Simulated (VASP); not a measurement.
# Ir5Ru: relaxation of shape and atoms at fixed volume with PBE

Crystal: Ir5Ru.

```
Ru Ir
1.0
     2.75445    0.00000    0.00000
    -1.37723    2.38543    0.00000
     0.00000    0.00000   13.52178
Ru Ir
1 5
Direct
  0.00000 0.00000 0.50000
  0.33333 0.66667 0.83311
  0.66667 0.33333 0.66383
  0.33333 0.66667 0.33617
  0.66667 0.33333 0.16689
  0.00000 0.00000 0.00000
```

* Program: VASP 6.6.1
* Task: relaxation of shape and atoms at fixed volume
* Functional: PBE
* Potentials or basis: VASP PAW PBE potentials, release 64 (Ru_pv, Ir)
* Cutoff: 600 eV
* k mesh: 18 × 18 × 4
* Occupations: gaussian, width 0.1 eV
* Spin: no spin polarisation
* Dipole correction: no
* Further INCAR settings: ALGO = Fast; EDIFF = 1e-06; IBRION = 2; EDIFFG = -0.01; NSW = 50; ISIF = 4

| Property | Result |
| --- | --- |
| Energy gained by relaxing | 0.3 meV/atom |
| Ionic steps | 2 |
| Pressure after relaxing | -9.0 GPa |
| Largest force after relaxing | 0.009 eV/Å |

Forces on the atoms (eV/Å):
```
Ru   0.000  0.000  0.000
Ir   0.000  0.000  0.007
Ir   0.000  0.000 -0.009
Ir   0.000  0.000  0.009
Ir   0.000  0.000 -0.007
Ir   0.000  0.000  0.000
```

Stress tensor (GPa, compression positive):
```
-8.94  0.00  0.00
 0.00 -8.94  0.00
 0.00  0.00 -9.09
```

Step by step:
| step | energy change (eV) | largest force (eV/Å) | pressure (GPa) | volume (Å³) |
| --- | --- | --- | --- | --- |
| 1 | 0.0000 | 0.0288 | -9.00 | 88.85 |
| 2 | -0.0017 | 0.0089 | -8.99 | 88.85 |

Final structure:
```
CELL_PARAMETERS angstrom
2.75406 0.00000 0.00000
-1.37703 2.38509 0.00000
0.00000 0.00000 13.52560
ATOMIC_POSITIONS crystal
Ru 0.00000 0.00000 0.50000
Ir 0.33333 0.66667 0.83320
Ir 0.66667 0.33333 0.66372
Ir 0.33333 0.66667 0.33628
Ir 0.66667 0.33333 0.16680
Ir 0.00000 0.00000 0.00000
```

Levels at points of the mesh, in eV from the Fermi level:
```tsv
k point	band 26	band 27	band 28	band 29	band 30	band 31	band 32	band 33
(0.00, 0.00, 0.00)	-2.50	-1.16	-1.16	-1.14	-1.14	-0.76	-0.76	-0.32
(0.50, 0.00, 0.00)	0.87	0.93	0.94	0.99	1.03	1.15	1.30	1.48
(0.00, 0.00, 0.50)	-1.48	-1.16	-1.15	-1.15	-0.92	-0.92	-0.84	-0.84
(0.50, 0.00, 0.50)	0.44	0.71	0.88	0.99	1.04	1.16	1.24	1.52
```

Run time: 31 min on 1 thread of Oxide Virtual Turin-like Processor (shared host), peak memory 0.55 GiB.

Caveat: the highest band isn't always empty, so the run may have too few bands; spin-orbit coupling is left out, which moves the levels of the heavy elements.

A closer look at the VASP input:

The output of the VASP run above holds a warning:

```
Your highest band is occupied at some k-points! Unless you are
performing a calculation for an insulator or semiconductor, without
unoccupied bands, you have included TOO FEW BANDS!! Please increase
the parameter NBANDS in file INCAR to ensure that the highest band
is unoccupied at all k-points. It is always recommended to include
a few unoccupied bands to accelerate the convergence of
molecular-dynamics runs (even for insulators or semiconductors),
since the presence of unoccupied bands improves wavefunction
prediction and helps to suppress 'band-crossings'.
```

With 35 bands the highest one wasn't always empty. A run without an empty band can't tell whether further states should be occupied, and if they should, its results are off.

The run was repeated with this line in the INCAR, and nothing else changed:

```
NBANDS = 49
```

The warning no longer appears.

|  | first run | second run |
| --- | --- | --- |
| volume per atom, which ISIF = 4 holds fixed (Å³) | 14.81 | 14.81 |
| relaxed length of the first cell vector (Å) | 2.754 | 2.754 |
| relaxed length of the third cell vector (Å) | 13.526 | 13.523 |

Here the values hardly move, which could only be known by checking.

Both runs used VASP 6.6.1, the later one in a build with local bug fixes. The second took 19 min on one core of an Intel Xeon Platinum 8375C, on a shared host.

Launch command:

```sh
cat potpaw_PBE.64/Ru_pv/POTCAR potpaw_PBE.64/Ir/POTCAR > POTCAR
mpirun -np 1 vasp_std > vasp.out
```
